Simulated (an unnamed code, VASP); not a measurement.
## Cross-check of TiAg (Ag-Ti stack, (111) layers) between VASP and the unnamed code

One calculation is typed for both programs; each brings its own data sets. How far apart do they land? Of the first pair: The structure shown is the start of the unnamed-code relaxation below; VASP solves that cell, so the two are compared at the walk's first step.

Main program and level: unnamed code; plane waves, with VASP 6.6.1 beside it; PBEsol.

## 1. Set-up

The cell holds 2 atoms: 1 Ag and 1 Ti. Its edges and angles: a = 2.923 Å, b = 2.923 Å, c = 28.573 Å, α = 90.0°, β = 90.0°, γ = 120.0°. It derives from TiAg. Vacuum lies along c. The height across the vacuum is the one that the program set for its solve, not the one typed.

## 2. The unnamed code: relaxation, PBEsol

The unnamed code runs on its PAW soft_1 files.

The two programs are compared at the cell with which this relaxation starts, whose forces are those of its first step.

Input file input.yaml:

```yaml
crystal:
  lattice:
    - [2.92265, 0.0, 0.0]
    - [-1.46133, 2.53109, 0.0]
    - [0.0, 0.0, 13.38634]
  atoms:
    - { symbol: Ag, position: [0.0, 0.0, 0.41086669] }
    - { symbol: Ti, position: [0.33333333, 0.66666667, 0.58913331] }
  periodic: [true, true, false]
kpoints:
  mp_grid: { grid: [12, 12, 1] }
hamiltonian:
  xc: pbesol
  pseudopotentials: { kind: paw, paw: { folder: soft_1 }, xc_functional: pbe }
scf:
  occupations: { method: gaussian, width: 0.1 }
output:
  forces: true
  stress: true
  eigenvalues: true
relax:
  adjacent_minimum: "off"
  f_tol: 0.005
  max_steps: 80
  cell: { stress_2d_tol: 0.02 }
```

On the command line:

```
$ dft run input.yaml --threads 4 --pin off --max-ram 12288MiB --backend cpu --events-out ev --progress --plain --runs-dir out
```

Some long numbers in the logs are rounded to 6 decimals here.

What it wrote:

```text
Warning: crystal.periodic: the lattice vector that does not repeat stood 0.000° off the slab's normal, 13.386 Å along it as the deck builds it. The run solves the slab on a vector along the normal, 28.573 Å long, with every atom where it was (on the deck's vector they left 11.00 Å outside them, and the widest stretch free of ions among them is 2.39 Å). A fractional position that the run reports is one of the run's ce [...]
crystal.periodic: the lattice vector that does not repeat stood 0.000° off the slab's normal, 13.386 Å along it as the deck builds it. The run solves the slab on a vector along the normal, 28.573 Å long, with every atom where it was (on the deck's vector they left 11.00 Å outside them, and the widest stretch free of ions among them is 2.39 Å). A fractional position that the run reports is one of the run's cell, which [...]
Engine: dft, aarch64-unknown-linux-gnu
Pseudopotentials: kind: paw
Pseudopotential: Ag, paw, valence charge 19, recommended cutoff 420 eV (normal), soft_1/Ag.paw
Pseudopotential: Ti, paw, valence charge 12, recommended cutoff 420 eV (normal), soft_1/Ti.paw
Functional definition: PBEsol
  exchange = pbesol_x
  correlation = pbesol_c
Crystal: 2 atoms, lattice volume = 211.366 Å³
Basis set: ecut = 420 eV, 4091 PW (Γ), exchange–correlation on 40×40×384 points (8 copies of the dense FFT grid, shifted against one another)
Bands: 20, of which v1, the nominal top of the filled ones, is band 16 counted from 1 (15 counted from 0)
Symmetry: 6 space group operations
Space group: P3m1 (ITA 156), of the structure as read, at distance tolerance 6.0e-5 Å
k-points: 19 of 144 (time reversal used)
Non-local potential: Ag, projectors of the file, l = 0: 3, l = 1: 2, l = 2: 2, l = 3: 1
Non-local potential: Ti, projectors of the file, l = 0: 3, l = 1: 2, l = 2: 3, l = 3: 1
PAW form: soft (Blöchl's): semilocal exchange-correlation on the pseudo side does not see the compensation charge
PAW frozen core: Ag, regenerated for the run's functional, and the local potential with it (the file was generated under x = pbe(κ = 0.804, μ = 0.219515), c = pbe(β = 0.066725))
PAW frozen core: Ti, regenerated for the run's functional, and the local potential with it (the file was generated under x = pbe(κ = 0.804, μ = 0.219515), c = pbe(β = 0.066725))
PAW one-centre angular grid: Ag, 590 points (default); XC on 64 Gauss nodes
PAW one-centre angular grid: Ti, 590 points (default); XC on 64 Gauss nodes
Initial density: superposition of atomic densities (neutral atoms: chi_scale 0, normalization atom)
Initial wavefunctions: pseudopotential atomic-orbital guess
Functional: x = pbesol(κ = 0.804, μ = 0.123457), c = pbesol(β = 0.046)
SCF iter   1: F=—  HF=-9996.438089 eV  |F-HF|=—  |Δ(HF+E_count)|=         —  Δρ=5.23e-2  dr2=2.80e1  ethr=3.10e-3  ⟨swp⟩=12.0  Hψ=2894  notcnv=0
preconditioner: auto → LDOS  [metal: Δε(μ)=0.052 eV  Ē_g=3.920 eV  σ=0.100 eV  W_gap=0.28  n_scr=18 (ndim 8)  ℏωp=9.9 eV  f_vac=0.752  D(μ)=2.17/eV (n_scr^D=12)  β→1.0]
[...]
SCF 4 converged in 8 iterations: F = -9994.611638 eV  dr2 = 4.89e-8
relax step   4: F+E_penalty+E_count = -9994.61163823 eV  Δ(F+E_penalty+E_count) = -5.076e-3 eV  max|allowed force component| = 8.664e-3 eV/Å  Δτ_max = 0.0106 Å  P = -0.211 N/m  Ω = 191.544 Å³  energy of the carried Pulay correction = +8.313e-4 eV  fix = [c, alpha, beta]  reactions: c -0.000 N/m  (8 SCF iters, dr2 threshold 2.00e-7 eV, accepted)
[...]
relax step   5: F+E_penalty+E_count = -9994.61187534 eV  Δ(F+E_penalty+E_count) = -2.371e-4 eV  max|allowed force component| = 1.281e-3 eV/Å  Δτ_max = 0.0034 Å  P = +0.020 N/m  Ω = 190.744 Å³  energy of the carried Pulay correction = +8.665e-4 eV  fix = [c, alpha, beta]  reactions: c +0.000 N/m  (7 SCF iters, dr2 threshold 7.28e-8 eV, accepted)
[...]
relax step   6: F+E_penalty+E_count = -9994.61187422 eV  Δ(F+E_penalty+E_count) = +1.129e-6 eV  max|allowed force component| = 3.039e-4 eV/Å  Δτ_max = 0.0001 Å  P = -0.001 N/m  Ω = 190.797 Å³  energy of the carried Pulay correction = +8.642e-4 eV  fix = [c, alpha, beta]  reactions: c -0.000 N/m  (6 SCF iters, dr2 threshold 6.73e-10 eV, accepted)
[...]
relax step   7: F+E_penalty+E_count = -9994.61072656 eV  Δ(F+E_penalty+E_count) = +1.148e-3 eV  max|allowed force component| = 2.250e-4 eV/Å  Δτ_max = 0.0000 Å  P = +0.012 N/m  Ω = 190.797 Å³  fix = [c, alpha, beta]  reactions: c +0.000 N/m  stress off target by 1.21e-2 N/m on what of the cell is left free  SCF on the basis re-selected at this cell (its energy is not comparable with the rows above)  (9 SCF iters)
basis re-selected at this cell: Δ(F+E_penalty+E_count) = +1.148e-3 eV, ΔP = +0.013 N/m vs the last step (what re-selecting the basis moved, of the pressure what is left beyond the Pulay correction that the steps carried, after the strain that the cell walked since its last selection, with what the two solves' SCF thresholds leave and, on support functions, any second-order correction that the steps lacked; it is no m [...]
SCF converged after 9 iterations
Free energy (F): -9994.610727 eV
Harris-Foulkes:  -9994.610727 eV  (|F-HF|=8.55e-11)
Internal energy: -9994.589171 eV  (E = F + TS)
E sigma→0 (E₀):  -9994.599949 eV
Entropy (-TS):   -0.021556 eV (-10.778 meV/atom)
Fermi energy:    -4.260539 eV
--- Per-component energies (eV) ---
  E_band       = -1019.031963
  E_kinetic    = 750.184024
  E_local      = -77837.392058  (includes V_loc(G=0)·N_el)
  E_nonlocal   = 97.383502
  E_hartree    = 38495.169927
  E_xc         = -272.397527
  E_vxc        = -344.641752  (∫ρ·V_xc dr)
  E_paw        = -4905.789397  (= ΣΔE_a)
  E_vpaw       = -674.905777  (= ΣTr[D̂ρ^β])
  E_aug_tail   = 0.000288  (compensation charges beyond the density's cutoff)
  E_ewald      = 33677.789945
  E_core_change = 0.462125  (= ΣΔE_core)
  E_smearing   = -0.021556  (= −TS)
  E_closure    = 0.000000  (closes the sum)
  Σ components = -9994.610727   (vs F -9994.610727, Δ=0.00e0)
--- Forces (eV/Å), atoms counted from 1 ---
  atom   1  Ag    -0.00000000     0.00000000    -0.00022523
  atom   2  Ti     0.00000000     0.00000000     0.00022480
  max |Σ_I F_I| component: 4.29e-7 eV/Å
--- 2D stress c σ (N/m, compression-positive) ---
        0.012057       0.000000      -0.000000
        0.000000       0.012057      -0.000000
       -0.000000      -0.000000       0.000000
  P = ½ c Tr σ = 0.0121 N/m
--- Band table (eV; the first three rows and the last of 19) ---
  k-point 0: bands = [... 12 lower, -8.1097, -8.1097, -7.3097, -4.6353, -4.2649, -3.2062, -3.2062, -1.4925]
  k-point 1: bands = [... 12 lower, -8.3142, -8.1356, -7.1169, -4.4263, -4.2125, -3.3603, -3.0470, -1.5327]
  k-point 2: bands = [... 12 lower, -8.6870, -8.2055, -6.6137, -4.2188, -3.9217, -3.6264, -2.5914, -1.6414]
  k-point 18: bands = [... 12 lower, -8.7796, -4.3458, -4.2265, -4.0503, -3.9159, -2.4839, 1.1073, 1.2874]
--- Relaxed structure (6 steps of the walk, 6 accepted, 1 SCFs on fresh bases) ---
  F+E_penalty+E_count = -9994.61072656 eV   max|allowed force component| = 2.250e-4 eV/Å   (the final SCF, on the basis selected at the relaxed cell)
  cell:  # Å, volume = 190.7967 Å³
    - [2.776801, 2.7426929281807566e-6, 0]
    - [-1.388403, 2.404778, 0]
    - [0, 0, 28.572675]
  atoms:
    - { symbol: Ag, position: [-1.8645867055625503e-17, 1.8503716846029735e-17, 0.192885] }
    - { symbol: Ti, position: [0.333333, 0.666667, 0.275617] }
```

The job ended after 21 s (4 threads of Arm Neoverse V1, shared host; peak memory 0.51 GiB).

Reading the cycles: dr2 is the Hartree energy of the density residual (eV), the measure of convergence; HF is the Harris–Foulkes estimate of the energy, which meets the free energy F at convergence.

## 3. VASP: single point, PBEsol, start cell, pair 1

The same cell, functional, mesh and smearing now go to VASP, with its own data sets.

Lines of VASP's logs that name or quote its potential files are left out.

Input file INCAR:

```
SYSTEM = TiAg
PREC = Accurate
ENCUT = 400
EDIFF = 1E-06
NELM = 120
ISMEAR = 0
SIGMA = 0.1
LREAL = .FALSE.
ALGO = Normal
GGA = PS
NBANDS = 17
LASPH = .TRUE.
LORBIT = 11
LWAVE = .FALSE.
LCHARG = .FALSE.
ISIF = 2
LDIPOL = .TRUE.
IDIPOL = 3
DIPOL = 0.5 0.5 0.234
LVHAR = .TRUE.
GGA_COMPAT = .FALSE.
NELMDL = -8
KPAR = 2
```

Input file POSCAR:

```
TiAg
1.0
    2.9226500000      0.0000030000      0.0000000000
   -1.4613280000      2.5310880000      0.0000000000
    0.0000000000      0.0000000000     28.5726750000
Ag Ti
1 1
Direct
    0.0000000000      0.0000000000      0.1924916376
    0.3333333333      0.6666666667      0.2760098241
```

Input file KPOINTS:

```
Automatic mesh
0
Gamma
12 12 1
0 0 0
```

Potentials, in the order of the species: Ag and Ti_sv (PBE family, release 64).

On the command line:

```
$ mpirun -np 2 vasp_std
```

What it wrote:

```text
[banner, memory and clock lines left out]
running    2 mpi-ranks, on    1 nodes
 distrk:  each k-point on    1 cores,    2 groups
 distr:  one band on    1 cores,    1 groups

 POSCAR found type information on POSCAR AgTi
 POSCAR found :  2 types and       2 ions
|                                                                             |
|               ----> ADVICE to this user running VASP <----                  |
|                                                                             |
|     You enforced a specific xc type in the INCAR file but a different       |
|     [... a line on the potential file left out ...]
|     I HOPE YOU KNOW WHAT YOU ARE DOING!                                     |
|                                                                             |

 LDA part: xc-table for (Slater+PW92), standard interpolation
 POSCAR, INCAR and KPOINTS ok, starting setup
 FFT: planning ... GRIDC
 FFT: planning ... GRID_SOFT
 FFT: planning ... GRID
 WAVECAR not read
 entering main loop
       N       E                     dE             d eps       ncg     rms          rms(c)
DAV:   1     0.126355626675E+03    0.12636E+03   -0.96997E+03   806   0.868E+02
DAV:   2     0.150687415219E+01   -0.12485E+03   -0.12219E+03   824   0.248E+02
DAV:   3    -0.109402944298E+02   -0.12447E+02   -0.12303E+02  1183   0.669E+01
DAV:   4    -0.114594795087E+02   -0.51919E+00   -0.51842E+00   782   0.130E+01
DAV:   5    -0.114804090658E+02   -0.20930E-01   -0.20926E-01   979   0.233E+00
DAV:   6    -0.114806638108E+02   -0.25474E-03   -0.25473E-03   848   0.258E-01
DAV:   7    -0.114806739105E+02   -0.10100E-04   -0.10100E-04   980   0.404E-02
DAV:   8    -0.114806739643E+02   -0.53819E-07   -0.54164E-07   717   0.370E-03    0.848E+00
DAV:   9    -0.998867355366E+01    0.14920E+01   -0.60284E+00   696   0.230E+01    0.353E+00
DAV:  10    -0.996013167449E+01    0.28542E-01   -0.13428E+00   913   0.603E+00    0.171E+00
DAV:  11    -0.999518997157E+01   -0.35058E-01   -0.19068E+00   778   0.663E+00    0.198E+00
DAV:  12    -0.991306040100E+01    0.82130E-01   -0.12952E+00   751   0.419E+00    0.481E-01
DAV:  13    -0.990403744451E+01    0.90230E-02   -0.56373E-02   705   0.135E+00    0.989E-02
DAV:  14    -0.990363355500E+01    0.40389E-03   -0.20234E-03   774   0.318E-01    0.788E-02
[...]
DAV:  20    -0.990458978088E+01   -0.65564E-04   -0.74207E-06   598   0.109E-02    0.328E-03
DAV:  21    -0.990461812720E+01   -0.28346E-04   -0.33973E-06   589   0.824E-03    0.132E-03
DAV:  22    -0.990464189792E+01   -0.23771E-04   -0.24336E-06   590   0.393E-03    0.596E-04
DAV:  23    -0.990464704021E+01   -0.51423E-05   -0.18694E-07   473   0.193E-03    0.559E-04
DAV:  24    -0.990466235541E+01   -0.15315E-04   -0.93514E-07   489   0.199E-03    0.331E-04
DAV:  25    -0.990466371774E+01   -0.13623E-05   -0.10025E-07   442   0.985E-04    0.231E-04
DAV:  26    -0.990466584454E+01   -0.21268E-05   -0.10374E-07   444   0.717E-04    0.131E-04
DAV:  27    -0.990466620312E+01   -0.35858E-06   -0.19260E-08   376   0.381E-04
   1 F= -.99046662E+01 E0= -.98946907E+01  d E =-.199511E-01
```

Hardware: 2 MPI ranks of Intel Xeon Platinum 8488C (Sapphire Rapids), shared host.

Parts of OUTCAR (step 3):

```text
ion  position               nearest neighbor table
   1  0.000  0.000  0.192-   2 2.92   2 2.92   2 2.92
   2  0.333  0.667  0.276-   1 2.92   1 2.92   1 2.92

  LATTYP: Found a hexagonal cell.
 ALAT       =     2.9226500000
 C/A-ratio  =     9.7762903529

 Subroutine GETGRP returns: Found  6 space group operations
 (whereof  6 operations were pure point group operations)

The static configuration has the point symmetry C_3v.

 Found     19 irreducible k-points:

   k-points           NKPTS =     19   k-points in BZ     NKDIM =     19   number of bands    NBANDS=     17

   dimension x,y,z NGX =    20 NGY =   20 NGZ =  192
   dimension x,y,z NGXF=    40 NGYF=   40 NGZF=  384

   ENCUT  =  400.0 eV  29.40 Ry    5.42 a.u.   4.77  4.77 46.59*2*pi/ulx,y,z

   NELECT =      23.0000    total number of electrons

 k-points in reciprocal lattice and weights: Automatic mesh
   0.00000000  0.00000000  0.00000000       0.007
   0.08333333  0.00000000  0.00000000       0.042
   0.16666667  0.00000000  0.00000000       0.042
   0.25000000  0.00000000  0.00000000       0.042
   0.33333333 -0.00000000  0.00000000       0.042
   0.41666667  0.00000000  0.00000000       0.042
   0.50000000  0.00000000  0.00000000       0.021
   0.08333333  0.08333333  0.00000000       0.042
   0.16666667  0.08333333  0.00000000       0.083
[...]
0.33333333  0.25000000  0.00000000       0.083
   0.33333333  0.33333333  0.00000000       0.014

 dipolmoment           0.000000      0.000000      0.024766 electrons x Angstroem

 average (electrostatic) potential at core
       1 -81.1416       2 -82.8007

 E-fermi :  -1.9428

 k-point     1 :       0.0000    0.0000    0.0000
  band No.  band energies     occupation
    ...
      8      -6.6687      2.00000
      9      -5.8152      2.00000
     10      -5.8152      2.00000
     11      -4.8181      2.00000
     12      -2.1503      1.99666
     13      -1.8242      0.09358
     14      -1.0611      0.00000
     15      -1.0610      0.00000
     16       0.2578      0.00000
     17       0.2578      0.00000

 k-point     2 :       0.0833    0.0000    0.0000
  band No.  band energies     occupation
    ...
      8      -6.5765      2.00000
      9      -5.9526      2.00000
     10      -5.8347      2.00000
     11      -4.6607      2.00000
     12      -2.0252      1.75637
     13      -1.7721      0.01580
     14      -1.1832      0.00000
     15      -0.9313      0.00000
     16       0.2263      0.00000
     17       0.3396      0.00000

 k-point     3 :       0.1667    0.0000    0.0000
  band No.  band energies     occupation
    ...
      8      -6.3167      2.00000
      9      -6.2129      2.00000
     10      -5.8870      2.00000
     11      -4.2263      2.00000
     12      -1.8963      0.51098
     13      -1.5948      0.00000
     14      -1.3701      0.00000
     15      -0.5602      0.00000
     16       0.1408      0.00000
     17       0.6704      0.00000

  Total       -2.8059258     -2.8059266     -1.2023618      0.0000004      0.0000000      0.0000000
  in kB      -21.2692194    -21.2692254     -9.1140316      0.0000034      0.0000000      0.0000000
  external PRESSURE =     -17.2174921 kB  Pullay stress =       0.0000000 kB

  energy-cutoff  :      400.00
  volume of cell :      211.37
      direct lattice vectors                 reciprocal lattice vectors
     2.922650000  0.000003000  0.000000000     0.342155033  0.197543795  0.000000000
    -1.461328000  2.531088000  0.000000000    -0.000000406  0.395086780  0.000000000
     0.000000000  0.000000000 28.572675000     0.000000000  0.000000000  0.034998473

 POSITION                                       TOTAL-FORCE (eV/Angst)
 -----------------------------------------------------------------------------------
      0.00000      0.00000      5.50000        -0.000000      0.000000      0.452149
     -0.00000      1.68739      7.88634         0.000000      0.000000     -0.452149
 -----------------------------------------------------------------------------------
    total drift:                                0.000000      0.000000      0.000476

  FREE ENERGIE OF THE ION-ELECTRON SYSTEM (eV)
  ---------------------------------------------------
  free  energy   TOTEN  =        -9.9046662031 eV

  energy  without entropy=       -9.8847151352  energy(sigma->0) =       -9.89469067

 vacuum level on the upper side and lower side of the slab         2.424         1.818

 total charge
# of ion       s       p       d       tot
------------------------------------------
    1        0.466   0.240   9.135   9.841
    2        2.226   6.046   1.886  10.159
--------------------------------------------------
tot          2.692   6.286  11.021  19.999

[... 3 further parts left out ...]
```

The run ends at a pressure of -1.72 GPa, with forces up to 0.45 eV/Å.

## 4. Comparison

Known differences besides the potentials themselves: the unnamed code cuts the interaction across the vacuum, VASP repeats the sheet with a dipole correction (LDIPOL); the data sets hold 31 valence electrons in the unnamed code (on its PAW soft_1 files) and 23 in VASP; the cutoff is 420 eV in the unnamed code and 400 eV in VASP; the unnamed code makes its cores anew for this functional, VASP keeps those of its PBE data sets. Total energies have different zeros and are not compared.

Forces (eV/Å; atoms numbered as in POSCAR):

```csv
atom,"unnamed code x, y, z","VASP x, y, z"
Ag1,"0.000, 0.000, 0.453","0.000, 0.000, 0.452"
Ti2,"0.000, 0.000, -0.453","0.000, 0.000, -0.452"
```

The forces differ by 0.6 meV/Å r.m.s., which is 0.2 % of the r.m.s. force of 0.261 eV/Å (both taken over all components). Where the cell holds vacuum, a pressure given here is an average over it and none of the material.

## 5. The unnamed code: relaxation, PBEsol

This run makes the geometry at which the two programs are then compared.

The structure compared here is the end of the unnamed-code relaxation.

This is the run of step 2 again, met here at its other cell.

## 6. VASP: single point, PBEsol, relaxed cell, pair 2

The same cell, functional, mesh and smearing now go to VASP, with its own data sets.

INCAR is that of step 3.

Input file POSCAR:

```
TiAg
1.0
    2.7768005893      0.0000027427      0.0000000000
   -1.3884026699      2.4047784802      0.0000000000
    0.0000000000      0.0000000000     28.5726751719
Ag Ti
1 1
Direct
    0.0000000000      0.0000000000      0.1928845452
    0.3333333333      0.6666666667      0.2756169136
```

KPOINTS is that of step 3.

On the command line:

```
$ mpirun -np 2 vasp_std
```

What it wrote:

```text
[banner, memory and clock lines left out]
running    2 mpi-ranks, on    1 nodes
[...]
[... a notice as in an earlier step ...]

 LDA part: xc-table for (Slater+PW92), standard interpolation
 POSCAR, INCAR and KPOINTS ok, starting setup
[...]
entering main loop
       N       E                     dE             d eps       ncg     rms          rms(c)
DAV:   1     0.129713883605E+03    0.12971E+03   -0.10024E+04   798   0.889E+02
DAV:   2     0.121126935421E+01   -0.12850E+03   -0.12644E+03   860   0.257E+02
DAV:   3    -0.111546453933E+02   -0.12366E+02   -0.12297E+02  1170   0.662E+01
DAV:   4    -0.115769807732E+02   -0.42234E+00   -0.42195E+00   722   0.122E+01
[...]
DAV:  26    -0.100566617531E+02   -0.76117E-05   -0.51633E-07   490   0.180E-03    0.281E-04
DAV:  27    -0.100566633838E+02   -0.16307E-05   -0.91826E-08   417   0.692E-04    0.214E-04
DAV:  28    -0.100566641120E+02   -0.72819E-06   -0.37723E-08   361   0.581E-04
   1 F= -.10056664E+02 E0= -.10045907E+02  d E =-.215137E-01
```

Parts of OUTCAR (step 6):

```text
  Total       -0.1623117     -0.1623117     -0.1376715      0.0000000     -0.0000000      0.0000000
  in kB       -1.3629802     -1.3629802     -1.1560686      0.0000000     -0.0000000      0.0000000
  external PRESSURE =      -1.2940096 kB  Pullay stress =       0.0000000 kB

 POSITION                                       TOTAL-FORCE (eV/Angst)
 -----------------------------------------------------------------------------------
      0.00000      0.00000      5.51123         0.000000     -0.000000      0.002273
     -0.00000      1.60319      7.87511        -0.000000      0.000000     -0.002273
 -----------------------------------------------------------------------------------
    total drift:                                0.000000      0.000000     -0.000391

  FREE ENERGIE OF THE ION-ELECTRON SYSTEM (eV)
  ---------------------------------------------------
  free  energy   TOTEN  =       -10.0566641120 eV

  energy  without entropy=      -10.0351504434  energy(sigma->0) =      -10.04590728

[... 1 part as in an earlier step ...]

[... 2 further parts left out ...]
[key lines of the parts left out:]
E-fermi :  -1.8982
```

The run ends at a pressure of -0.13 GPa, with forces up to 0.0023 eV/Å.

(Part 1 of 2 ends here.)

[Lines on the potential files, build, host, timing and source positions are cut from VASP's logs without a mark.]

[Logs are printed without paths, hosts, clocks, repeated set-up lines and the standing remarks that a program may print on its own settings, such as how far it seeks lower states.]

[Hosts, paths, dates, database ids (printed as entryN), source tags and the programs' standing remarks are cut or masked in the printed files.]
